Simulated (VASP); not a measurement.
A run of VASP 6.6.1 is set up as follows.

The input POSCAR:

```
CrClO
1.0
    3.1900756200      0.0000000000      0.0000000000
    0.0000000000      3.8665605400      0.0000000000
    0.0000000000      0.0000000000     23.0669588340
  Cr              Cl              O
     2     2     2
Direct
     0.5000000000000000    0.5000000000000000    0.4627030077750362
     0.0000000000000000    0.0000000000000000    0.5372969922249640
     0.0000000000000000    0.5000000000000000    0.3889173590621189
     0.5000000000000000    0.0000000000000000    0.6110826409378812
     0.5000000000000000    0.0000000000000000    0.4822262927312912
     0.0000000000000000    0.5000000000000000    0.5177737072687086
```

File INCAR.step1:

```
SYSTEM = CrClO
PREC = Accurate
ENCUT = 600
EDIFF = 1E-8
ISMEAR = 0
SIGMA = 0.05
LREAL = .False.
LASPH = .True.
NELM = 120
ALGO = Normal
ISIF = 2
LWAVE = .False.
LCHARG = .False.
ISPIN = 2
MAGMOM = 3 3 0 0 0 0
LORBIT = 11
LMAXMIX = 4
LDIPOL = .True.
IDIPOL = 3
DIPOL = 0.5 0.5 0.500
GGA = PE
IBRION = 2
NSW = 40
EDIFFG = -0.002
KPAR = 4
```

INCAR.step2

```
SYSTEM = CrClO
PREC = Accurate
ENCUT = 600
EDIFF = 1E-8
ISMEAR = 0
SIGMA = 0.05
LREAL = .False.
LASPH = .True.
NELM = 120
ALGO = Normal
ISIF = 2
LWAVE = .False.
LCHARG = .False.
ISPIN = 2
MAGMOM = 3 3 0 0 0 0
LORBIT = 11
LMAXMIX = 4
LDIPOL = .True.
IDIPOL = 3
DIPOL = 0.5 0.5 0.500
GGA = PE
IBRION = 8
NSW = 1
KPAR = 4
```

File KPOINTS:

```
Automatic mesh
0
Gamma
  10 10 1
  0 0 0
```

Potentials or basis: VASP PAW PBE potentials, release 64 (Cr_pv, Cl, O).

Launch:

```bash
$ cat potpaw_PBE.64/Cr_pv/POTCAR potpaw_PBE.64/Cl/POTCAR potpaw_PBE.64/O/POTCAR > POTCAR
$ cp INCAR.step1 INCAR
$ mpirun -np 4 vasp_std > vasp.out
$ cp CONTCAR POSCAR
$ cp INCAR.step2 INCAR
$ mpirun -np 4 vasp_std > vasp.out
```

Task: What does it give for the net moment?

Result: 6.00 μB per cell.

Task: What does it give for the site moments?

Result: Cr +2.85; Cl +0.00; O -0.01 μB.

Caveat: some modes are imaginary.

Refining the calculation:

There is a fault in the input of the VASP run above. The input combines linear response with the dipole correction (LDIPOL). VASP 6.6.1 accepts that, but its response along the slab's normal is then wrong, which can show as a false mode. The response step should run without the correction, or use finite differences.

The run was repeated with LDIPOL, IDIPOL and DIPOL removed from the response step, and nothing else changed.

|  | first run | second run |
| --- | --- | --- |
| lowest mode of the calculated cell (cm⁻¹) | -391 | -1 |
| highest mode of the calculated cell (cm⁻¹) | 596 | 596 |

A negative frequency stands for an imaginary one. With the change the lowest mode rises by 390 cm⁻¹. As far as this setting goes, the second run's values are the better ones. The other settings and the input cell are as before, and weren't tested.

Both runs used VASP 6.6.1, the later one in a build with local bug fixes that don't change this comparison. The second took 3.8 h on one core of an Intel Xeon 6975P-C, on a shared host.
